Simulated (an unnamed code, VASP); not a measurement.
# Ru (0001): VASP beside the unnamed code

One calculation is typed for both programs; each brings its own data sets. How far apart do they land? The cell is taken from a series of runs on this material, whose earlier steps may have relaxed, scaled, displaced or heated it; both programs get it as it stands. Other levels of theory on this material are compared in a session of their own.

Program: the unnamed code. Level of theory: plane waves, with VASP 6.6.1 beside it; r2SCAN. Results are calculated unless marked as measured.

### 1. Starting point

The cell holds 7 atoms: 7 Ru. Cell: a = 2.700 Å, b = 2.700 Å, c = 30.830 Å, α = 90.0°, β = 90.0°, γ = 60.0°. Vacuum lies along c.

### 2. VASP: single point, r2SCAN

A single point takes one fixed geometry, so differences don't come from the geometry; what else differs is listed under the comparison.

Lines of VASP's logs that name or quote its potential files are left out.

File INCAR:

```
SYSTEM = Ru
PREC = Accurate
ENCUT = 440
EDIFF = 1E-06
NELM = 300
ISMEAR = -1
SIGMA = 0.1
LREAL = .FALSE.
ALGO = Normal
METAGGA = R2SCAN
LASPH = .TRUE.
NBANDS = 60
LORBIT = 11
LWAVE = .FALSE.
LCHARG = .FALSE.
ISIF = 2
LDIPOL = .TRUE.
IDIPOL = 3
DIPOL = 0.5 0.5 0.5
LVHAR = .TRUE.
GGA_COMPAT = .FALSE.
NELMDL = -8
LMIXTAU = .TRUE.
KPAR = 2
AMIX = 0.1
BMIX = 1E-04
```

File POSCAR:

```
Ru
1.0
    2.7000000000      0.0000000000      0.0000000000
    1.3500000000      2.3382685902      0.0000000000
    0.0000000000      0.0000000000     30.8304000000
Ru
7
Direct
    0.0000000000      0.0000000000      0.2919196637
    0.6666666667      0.6666666667      0.3612797758
    0.0000000000      0.0000000000      0.4306398879
    0.6666666667      0.6666666667      0.5000000000
    0.0000000000      0.0000000000      0.5693601121
    0.6666666667      0.6666666667      0.6387202242
    0.0000000000      0.0000000000      0.7080803363
```

File KPOINTS:

```
Automatic mesh
0
Gamma
17 17 1
0 0 0
```

Potentials, in the order of the species: Ru_pv (PBE family, release 64).

Started as:

```
> mpirun -np 2 vasp_std
```

Numbers of over 12 decimals in the logs are rounded to 6 here.

The log of the run:

```text
[banner, memory and clock lines left out]
running    2 mpi-ranks, on    1 nodes
 distrk:  each k-point on    1 cores,    2 groups
 distr:  one band on    1 cores,    1 groups

 POSCAR found type information on POSCAR Ru
 POSCAR found :  1 types and       7 ions
|                                                                             |
|               ----> ADVICE to this user running VASP <----                  |
|                                                                             |
|     You enforced a specific xc type in the INCAR file but a different       |
|     [... a line on the potential file left out ...]
|     I HOPE YOU KNOW WHAT YOU ARE DOING!                                     |
|                                                                             |

 LDA part: xc-table for (None), standard interpolation
 POSCAR, INCAR and KPOINTS ok, starting setup
 FFT: planning ... GRIDC
 FFT: planning ... GRID_SOFT
 FFT: planning ... GRID
 WAVECAR not read
 entering main loop
       N       E                     dE             d eps       ncg     rms          rms(c)
DAV:   1     0.910441769427E+03    0.91044E+03   -0.59035E+04  4992   0.146E+03
DAV:   2    -0.178056345047E+03   -0.10885E+04   -0.10505E+04  4308   0.478E+02
DAV:   3    -0.211848960660E+03   -0.33793E+02   -0.32423E+02  4960   0.834E+01
DAV:   4    -0.213119601033E+03   -0.12706E+01   -0.12444E+01  5092   0.120E+01
DAV:   5    -0.213180144863E+03   -0.60544E-01   -0.60372E-01  5352   0.221E+00
DAV:   6    -0.213182104526E+03   -0.19597E-02   -0.19551E-02  5328   0.385E-01
DAV:   7    -0.213182233211E+03   -0.12868E-03   -0.12784E-03  5416   0.759E-02
DAV:   8    -0.213182243270E+03   -0.10059E-04   -0.98335E-05  4700   0.149E-02    0.403E+01
DAV:   9    -0.190362939632E+03    0.22819E+02   -0.24293E+01  4640   0.295E+01    0.311E+01
DAV:  10    -0.272387328764E+03   -0.82024E+02   -0.32842E+02  5932   0.103E+02    0.820E+01
DAV:  11    -0.243570964979E+03    0.28816E+02   -0.43658E+01  4712   0.225E+01    0.657E+01
DAV:  12    -0.191575994594E+03    0.51995E+02   -0.32100E+01  4728   0.209E+01    0.355E+01
DAV:  13    -0.176673683763E+03    0.14902E+02   -0.30865E+01  4932   0.333E+01    0.117E+01
DAV:  14    -0.175373904704E+03    0.12998E+01   -0.72664E+00  4864   0.130E+01    0.605E+00
[...]
DAV:  30    -0.175791046107E+03   -0.41176E-05   -0.15165E-05  4292   0.247E-02    0.105E-01
DAV:  31    -0.175791042136E+03    0.39709E-05   -0.39233E-06  3576   0.139E-02    0.881E-02
DAV:  32    -0.175791029069E+03    0.13067E-04   -0.92540E-06  4120   0.256E-02    0.606E-02
DAV:  33    -0.175791014843E+03    0.14227E-04   -0.23060E-05  4308   0.377E-02    0.275E-02
DAV:  34    -0.175791010313E+03    0.45293E-05   -0.13828E-05  4072   0.255E-02    0.941E-03
DAV:  35    -0.175791012532E+03   -0.22190E-05   -0.13222E-06  2356   0.699E-03    0.593E-03
DAV:  36    -0.175791013547E+03   -0.10146E-05   -0.79147E-07  2348   0.521E-03    0.425E-03
DAV:  37    -0.175791013521E+03    0.25584E-07   -0.18233E-07  2088   0.256E-03
   1 F= -.17579101E+03 E0= -.17567153E+03  d E =-.238968E+00
```

OUTCAR, selected parts (step 2):

```text
ion  position               nearest neighbor table
   1  0.000  0.000  0.292-   2 2.65   2 2.65   2 2.65
   2  0.667  0.667  0.361-   1 2.65   3 2.65   1 2.65   3 2.65   1 2.65   3 2.65
   3  0.000  0.000  0.431-   2 2.65   4 2.65   2 2.65   4 2.65   2 2.65   4 2.65
   4  0.667  0.667  0.500-   3 2.65   5 2.65   3 2.65   5 2.65   3 2.65   5 2.65
   5  0.000  0.000  0.569-   4 2.65   6 2.65   4 2.65   6 2.65   4 2.65   6 2.65
   6  0.667  0.667  0.639-   5 2.65   7 2.65   5 2.65   7 2.65   5 2.65   7 2.65
   7  0.000  0.000  0.708-   6 2.65   6 2.65   6 2.65

  LATTYP: Found a hexagonal cell.
 ALAT       =     2.7000000000
 C/A-ratio  =    11.4186666667

 Subroutine GETGRP returns: Found 12 space group operations
 (whereof 12 operations were pure point group operations)

The static configuration has the point symmetry D_3h.

 Found     33 irreducible k-points:

   k-points           NKPTS =     33   k-points in BZ     NKDIM =     33   number of bands    NBANDS=     60

   dimension x,y,z NGX =    18 NGY =   18 NGZ =  216
   dimension x,y,z NGXF=    36 NGYF=   36 NGZF=  432

   ENCUT  =  440.0 eV  32.34 Ry    5.69 a.u.   4.62  4.62 52.73*2*pi/ulx,y,z

   NELECT =      98.0000    total number of electrons

 k-points in reciprocal lattice and weights: Automatic mesh
   0.00000000  0.00000000  0.00000000       0.003
   0.05882353  0.00000000  0.00000000       0.021
   0.11764706  0.00000000  0.00000000       0.021
   0.17647059  0.00000000  0.00000000       0.021
   0.23529412  0.00000000  0.00000000       0.021
   0.29411765  0.00000000  0.00000000       0.021
   0.35294118  0.00000000  0.00000000       0.021
   0.41176471  0.00000000  0.00000000       0.021
   0.47058824  0.00000000  0.00000000       0.021
[...]
-0.41176471  0.29411765  0.00000000       0.021
  -0.35294118  0.29411765  0.00000000       0.021

 dipolmoment           0.000000      0.000000     -0.000000 electrons x Angstroem

 average (electrostatic) potential at core
       1 -81.1168       2 -81.5630       3 -81.4435       4 -81.4233       5 -81.4435
       6 -81.5630       7 -81.1168

 E-fermi :   3.6612

 k-point     1 :       0.0000    0.0000    0.0000
  band No.  band energies     occupation
    ...
     50       3.0322      1.99630
     51       3.0322      1.99630
     52       3.2200      1.97604
     53       3.6880      0.86678
     54       3.6880      0.86678
     55       4.2786      0.00416
     56       4.2786      0.00416
     57       4.3349      0.00237
     58       4.6875      0.00007
     59       4.6875      0.00007
    ...

 k-point     2 :       0.0588    0.0000    0.0000
  band No.  band energies     occupation
    ...
     51       2.9883      1.99761
     52       2.9928      1.99750
     53       3.6550      1.03109
     54       3.6636      0.98802
     55       3.7168      0.72928
     56       3.9271      0.13090
     57       4.2591      0.00505
     58       4.4611      0.00067
     59       4.6891      0.00007
     60       4.8835      0.00001

 k-point     3 :       0.1176    0.0000    0.0000
  band No.  band energies     occupation
    ...
     51       2.6992      1.99987
     52       2.9246      1.99874
     53       3.1043      1.99241
     54       3.4134      1.84517
     55       3.5807      1.38208
     56       4.0189      0.05443
     57       4.2093      0.00830
     58       4.6896      0.00007
     59       4.8494      0.00001
     60       4.9444      0.00001

  Total       -2.8903875     -2.8903875     -3.6457057      0.0000000      0.0000000     -0.0000000
  in kB      -23.7919110    -23.7919110    -30.0092311      0.0000000      0.0000000     -0.0000000
  external PRESSURE =     -25.8643510 kB  Pullay stress =       0.0000000 kB

  energy-cutoff  :      440.00
  volume of cell :      194.64
      direct lattice vectors                 reciprocal lattice vectors
     2.700000000  0.000000000  0.000000000     0.370370370 -0.213833433  0.000000000
     1.350000000  2.338268590  0.000000000     0.000000000  0.427666866  0.000000000
     0.000000000  0.000000000 30.830400000     0.000000000  0.000000000  0.032435518

 POSITION                                       TOTAL-FORCE (eV/Angst)
 -----------------------------------------------------------------------------------
      0.00000      0.00000      9.00000        -0.000000      0.000000      0.815652
      2.70000      1.55885     11.13840         0.000000      0.000000     -0.720956
      0.00000      0.00000     13.27680         0.000000     -0.000000     -0.198999
      2.70000      1.55885     15.41520        -0.000000     -0.000000      0.000000
      0.00000      0.00000     17.55360         0.000000     -0.000000      0.198999
      2.70000      1.55885     19.69200        -0.000000      0.000000      0.720956
      0.00000      0.00000     21.83040        -0.000000      0.000000     -0.815652
 -----------------------------------------------------------------------------------
    total drift:                               -0.000000     -0.000000     -0.000000

  FREE ENERGIE OF THE ION-ELECTRON SYSTEM (eV)
  ---------------------------------------------------
  free  energy   TOTEN  =      -175.7910135214 eV

  energy  without entropy=     -175.5520453731  energy(sigma->0) =     -175.67152945

 vacuum level on the upper side and lower side of the slab         8.741         8.741

 total charge
# of ion       s       p       d       tot
------------------------------------------
    1        0.391   6.221   5.936  12.548
    2        0.409   6.319   5.937  12.665
    3        0.410   6.322   5.955  12.687
    4        0.411   6.322   5.957  12.689
    5        0.410   6.322   5.955  12.687
    6        0.409   6.319   5.937  12.665
    7        0.391   6.221   5.936  12.548
--------------------------------------------------
tot          2.832  44.044  41.613  88.489

[... 3 further parts left out ...]
```

### 3. The unnamed code: single point, r2SCAN

The unnamed code runs on its default PAW (the set named soft_2) files.

The same cell, functional, mesh and smearing now go to the unnamed code, which takes its cutoff from its data sets.

File input.yaml:

```yaml
crystal:
  lattice:
    - [2.7, 0.0, 0.0]
    - [1.35, 2.3382685902, 0.0]
    - [0.0, 0.0, 30.8304]
  atoms:
    - { symbol: Ru, position: [0.0, 0.0, 0.2919196637] }
    - { symbol: Ru, position: [0.6666666667, 0.6666666667, 0.3612797758] }
    - { symbol: Ru, position: [0.0, 0.0, 0.4306398879] }
    - { symbol: Ru, position: [0.6666666667, 0.6666666667, 0.5] }
    - { symbol: Ru, position: [0.0, 0.0, 0.5693601121] }
    - { symbol: Ru, position: [0.6666666667, 0.6666666667, 0.6387202242] }
    - { symbol: Ru, position: [0.0, 0.0, 0.7080803363] }
kpoints:
  mp_grid: { grid: [17, 17, 1] }
hamiltonian:
  xc: r2scan
scf:
  occupations: { method: fermi_dirac, width: 0.1 }
  convergence: { dr2_threshold: 1.0e-09 }
efield:
  axis: 3
  dipole_correction: true
  ramp_position: 0.97
  ramp_width: 0.06
output:
  write_potential: true
  write_density: true
  volumetric_format: npy
```

Started as:

```
> dft run input.yaml --threads 4 --pin off --max-ram 6144MiB --backend cpu --events-out ev --progress --plain --runs-dir out
```

The log of the run:

```text
Engine: dft, aarch64-unknown-linux-gnu
Pseudopotentials: kind: paw
Pseudopotential: Ru, paw, valence charge 16, recommended cutoff 500 eV (meta_gga), Ru.paw
Functional definition: r2SCAN
  parameter k0 = 0.174
  parameter k1 = 0.065
  parameter a1 = 4.9479
  exchange = r2scan_x(k0 = k0, k1 = k1, a1 = a1)
  correlation = r2scan_c
Crystal: 7 atoms, lattice volume = 194.642 Å³
Basis set: ecut = 500 eV, 4853 PW (Γ), exchange–correlation on 80×80×900 points (64 copies of the dense FFT grid, shifted against one another)
Bands: 68, of which v1, the nominal top of the filled ones, is band 56 counted from 1 (55 counted from 0)
Symmetry: 6 space group operations
k-points: 33 of 289 (time reversal used)
Non-local potential: Ru, projectors of the file, l = 0: 3, l = 1: 2, l = 2: 2, l = 3: 1
PAW form: soft (Blöchl's): semilocal exchange-correlation on the pseudo side does not see the compensation charge
PAW frozen core: Ru, regenerated for the run's functional (the file was generated under x = pbe(κ = 0.804, μ = 0.219515), c = pbe(β = 0.066725))
PAW one-centre angular grid: Ru, 590 points (default); XC on 160 Gauss nodes
Initial density: superposition of atomic densities (neutral atoms: chi_scale 0, normalization atom), corrected by the library's trained network
Initial wavefunctions: pseudopotential atomic-orbital guess
Functional: x = r2scan, c = r2scan; τ floored in thin density (d = 2e-4 eV/Å³)
SCF iter   1: F=—  HF=-41232.704103 eV  |F-HF|=—  |Δ(HF+E_count)|=         —  Δρ=1.46e-2  dr2=5.38e0  dr2_τ=7.82e-2  ethr=1.77e-3  p=0.000 e·Å  D=7.73e-14 V/Å  ΔV_dip=-0.00 eV  dr2_dipole=1.64e-7  V_vac-E_F(+/−)=4.74/4.74 eV  ⟨swp⟩=7.6  Hψ=9248  notcnv=0  defer=8
efield: sawtooth ramp at fractional position 0.9700 (set: `efield.ramp_position`, or a place that a band, a saddle search or an elastic batch's reference lends), width 0.0600; the density the first Hamiltonian is built on has a dipole p = 0.000 e·Å; the dipole correction subtracts the counter field D = 7.73e-14 V/Å, which shifts the + side's vacuum level by -0.00 eV against the − side's; the planar-averaged density in the ramp window peaks in size at 1.2e-5 e/Å³
preconditioner: auto → LDOS  [metal: Δε(μ)=0.008 eV  Ē_g=5.117 eV  σ=0.100 eV  W_gap=0.02  n_scr=24 (ndim 8)  ℏωp=19.9 eV  f_vac=0.476  D(μ)=7.43/eV (n_scr^D=24)  β→1.0]
SCF iter   2: F=—  HF=-41232.729578 eV  |F-HF|=—  |Δ(HF+E_count)|=   2.55e-2  Δρ=4.65e-3  dr2=6.27e-2  dr2_τ=3.03e-2  ethr=1.77e-3  p=-0.000 e·Å  D=-2.84e-6 V/Å  ΔV_dip=0.00 eV  dr2_dipole=4.24e-8  V_vac-E_F(+/−)=5.00/5.00 eV  ⟨swp⟩=2.0  Hψ=2905  notcnv=0  defer=12
SCF iter   3: F=—  HF=-41232.727323 eV  |F-HF|=—  |Δ(HF+E_count)|=   2.25e-3  Δρ=1.84e-3  dr2=1.07e-2  dr2_τ=7.64e-4  ethr=5.60e-5  p=-0.000 e·Å  D=-1.05e-5 V/Å  ΔV_dip=0.00 eV  dr2_dipole=4.95e-8  V_vac-E_F(+/−)=5.05/5.05 eV  ⟨swp⟩=3.6  Hψ=5439  notcnv=0  defer=12
SCF iter   4: F=—  HF=-41232.725750 eV  |F-HF|=—  |Δ(HF+E_count)|=   1.57e-3  Δρ=3.43e-4  dr2=6.48e-4  dr2_τ=4.09e-5  ethr=9.59e-6  p=-0.000 e·Å  D=-5.18e-6 V/Å  ΔV_dip=0.00 eV  dr2_dipole=2.65e-9  V_vac-E_F(+/−)=5.05/5.05 eV  ⟨swp⟩=2.1  Hψ=3276  notcnv=0  defer=12
SCF iter   5: F=—  HF=-41232.725701 eV  |F-HF|=—  |Δ(HF+E_count)|=   4.94e-5  Δρ=1.36e-4  dr2=5.07e-5  dr2_τ=3.51e-6  ethr=5.79e-7  p=-0.000 e·Å  D=-2.73e-6 V/Å  ΔV_dip=0.00 eV  dr2_dipole=1.36e-9  V_vac-E_F(+/−)=5.07/5.06 eV  ⟨swp⟩=3.0  Hψ=3966  notcnv=0  defer=12
SCF iter   6: F=—  HF=-41232.725717 eV  |F-HF|=—  |Δ(HF+E_count)|=   1.64e-5  Δρ=5.35e-5  dr2=1.61e-5  dr2_τ=6.69e-7  ethr=4.53e-8  p=-0.000 e·Å  D=-7.02e-7 V/Å  ΔV_dip=0.00 eV  dr2_dipole=2.37e-10  V_vac-E_F(+/−)=5.07/5.07 eV  ⟨swp⟩=3.0  Hψ=4041  notcnv=0  defer=12
SCF iter   7: F=—  HF=-41232.725720 eV  |F-HF|=—  |Δ(HF+E_count)|=   3.08e-6  Δρ=1.83e-5  dr2=1.11e-6  dr2_τ=8.51e-8  ethr=1.44e-8  p=-0.000 e·Å  D=-1.22e-7 V/Å  ΔV_dip=0.00 eV  dr2_dipole=3.29e-11  V_vac-E_F(+/−)=5.08/5.08 eV  ⟨swp⟩=2.2  Hψ=3192  notcnv=0  defer=12
SCF iter   8: F=—  HF=-41232.725706 eV  |F-HF|=—  |Δ(HF+E_count)|=   1.42e-5  Δρ=7.96e-6  dr2=2.38e-7  dr2_τ=1.85e-8  ethr=9.91e-10  p=-0.000 e·Å  D=-6.47e-8 V/Å  ΔV_dip=0.00 eV  dr2_dipole=5.70e-14  V_vac-E_F(+/−)=5.08/5.08 eV  ⟨swp⟩=3.4  Hψ=4695  notcnv=0  defer=12
SCF iter   9: F=—  HF=-41232.725706 eV  |F-HF|=—  |Δ(HF+E_count)|=   4.51e-8  Δρ=2.84e-6  dr2=2.11e-8  dr2_τ=2.16e-9  ethr=2.12e-10  p=-0.000 e·Å  D=-1.56e-8 V/Å  ΔV_dip=0.00 eV  dr2_dipole=2.61e-14  V_vac-E_F(+/−)=5.08/5.08 eV  ⟨swp⟩=2.5  Hψ=3908  notcnv=0  defer=12
SCF iter  10: F=—  HF=-41232.725706 eV  |F-HF|=—  |Δ(HF+E_count)|=   7.30e-9  Δρ=7.40e-7  dr2=3.60e-9  dr2_τ=1.19e-10  ethr=1.89e-11  p=-0.000 e·Å  D=-1.17e-8 V/Å  ΔV_dip=0.00 eV  dr2_dipole=5.95e-13  V_vac-E_F(+/−)=5.08/5.08 eV  ⟨swp⟩=3.2  Hψ=4754  notcnv=0  defer=12
SCF iter  11: F=-41232.725706 eV  HF=-41232.725706 eV  |F-HF|=1.06e-9  |Δ(HF+E_count)|=   2.62e-9  Δρ=2.76e-7  dr2=1.04e-10  dr2_τ=1.27e-11  ethr=1.00e-12  p=-0.000 e·Å  D=-2.55e-9 V/Å  ΔV_dip=0.00 eV  dr2_dipole=6.99e-14  V_vac-E_F(+/−)=5.08/5.08 eV  ⟨swp⟩=7.2  Hψ=5680  notcnv=0
SCF 1 converged in 11 iterations: F = -41232.725706 eV  dr2 = 1.04e-10
  greatest PAW one-centre occupation: 0.997 electrons in one spin orbital (limit 2), on the Ru atom at site 0 (counted from 0), in its partial waves of l = 1
WARN: The output density's exchange-correlation potential varies sharply where the density is thin. Do not read a vacuum level from v_tot or v_xc, or from such a field of the output density. On a cell that repeats whose density bears no net charge and no dipole along the vacuum's axis use v_es (v_loc + v_h of the components); under efield.dipole_correction with no amplitude use v_es + v_field, which holds any externa [...]
SCF converged after 11 iterations
Free energy (F): -41232.725706 eV
Harris-Foulkes:  -41232.725706 eV  (|F-HF|=1.06e-9)
Internal energy: -41232.486595 eV  (E = F + TS)
E sigma→0 (E₀):  -41232.606151 eV
Entropy (-TS):   -0.239111 eV (-34.159 meV/atom)
Fermi energy:    8.868151 eV
Dipole field:    D = -0.000000 V/Å  (p = -0.000000 e·Å, saw-weighted, corrected)
Work function:   Φ+ = 5.0796 eV   Φ− = 5.0796 eV
Levels:          The Fermi level and band energies are counted from a zero that moves with the ramp; work functions are not
--- Per-component energies (eV) ---
  E_band       = -2099.125451
  E_kinetic    = 3594.050613
  E_local      = -256348.099225  (includes V_loc(G=0)·N_el)
  E_nonlocal   = 2402.019495
  E_hartree    = 125792.003893
  E_xc         = -1285.753447
  E_vxc        = -1862.838401  (∫ρ·V_xc dr)
  E_paw        = -24352.774924  (= ΣΔE_a)
  E_vpaw       = -1599.676227  (= ΣTr[D̂ρ^β])
  E_aug_tail   = 0.000697  (compensation charges beyond the density's cutoff)
  E_vtau       = 131.407808  (kinetic-family band-sum trace: ∫τ·v_τ [+ j·A + Jᵃ·Aᵃ] dr)
  E_efield     = 0.000000  (sawtooth field / dipole correction)
  E_vefield    = 0.000000  (∫n·V_field dr)
  E_ewald      = 108968.242993
  E_core_change = -2.176689  (= ΣΔE_core)
  E_smearing   = -0.239111  (= −TS)
  E_closure    = 0.000000  (closes the sum)
  Σ components = -41232.725706   (vs F -41232.725706, Δ=0.00e0)
--- Band table (eV; the first three rows and the last of 33) ---
  k-point 0: bands = [... 52 lower, 6.8778, 7.1590, 7.6726, 7.6726, 8.2377, 8.2377, 8.4301, 8.8933, ... 8 higher]
  k-point 1: bands = [... 52 lower, 6.9742, 7.1641, 7.5830, 7.6217, 8.1522, 8.1941, 8.1985, 8.8604, ... 8 higher]
  k-point 2: bands = [... 52 lower, 7.0574, 7.2402, 7.2520, 7.5709, 7.7686, 7.9064, 8.1306, 8.3113, ... 8 higher]
  k-point 32: bands = [... 52 lower, 7.7045, 8.2632, 9.1536, 9.5424, 9.5455, 9.8646, 9.9938, 10.0270, ... 8 higher]
```

Run time: 73 s. Hardware: 4 threads of Arm Neoverse N1, shared host.

### 4. Side by side

Known differences besides the potentials themselves: VASP keeps PBE cores, the unnamed code makes them for the functional; the data sets hold 112 valence electrons in the unnamed code (on its default PAW (the set named soft_2) files) and 98 in VASP; the cutoff is 500 eV in the unnamed code and 440 eV in VASP. Total energies have different zeros and are not compared.

Both answers:

```
                                   quantity  unnamed  VASP  difference
 work function, lower of the two faces (eV)    5.08  5.08        0.00
work function, higher of the two faces (eV)    5.08  5.08        0.00
```

Where the cell holds vacuum, a pressure given here is an average over it and none of the material.

### 5. Summary of results

* difference in work function, lower of the two faces (single point, r2SCAN): -2.2e-4 eV

What this shows: The difference in work function, lower of the two faces is -2.2e-4 eV (single point, r2SCAN). The data sets hold unlike numbers of valence electrons (112 in the unnamed code and 98 in VASP), so part of the differences may come from the potentials. VASP runs on this material, other cells and data sets included, that failed, at least at their first try: single point, r2SCAN (not converged). 4 further pairs of this series are not shown here. How closely two codes agree says nothing of how well the functional describes the real material.

[Lines on the potential files, build, host, timing and source positions are cut from VASP's logs without a mark.]

[Logs are printed without paths, hosts, clocks, repeated set-up lines and the standing remarks that a program may print on its own settings, such as how far it seeks lower states.]

[Hosts, paths, dates, database ids (printed as entryN), source tags and the programs' standing remarks are cut or masked in the printed files.]

[VASP runs that did not converge can be left out without a line of their own.]
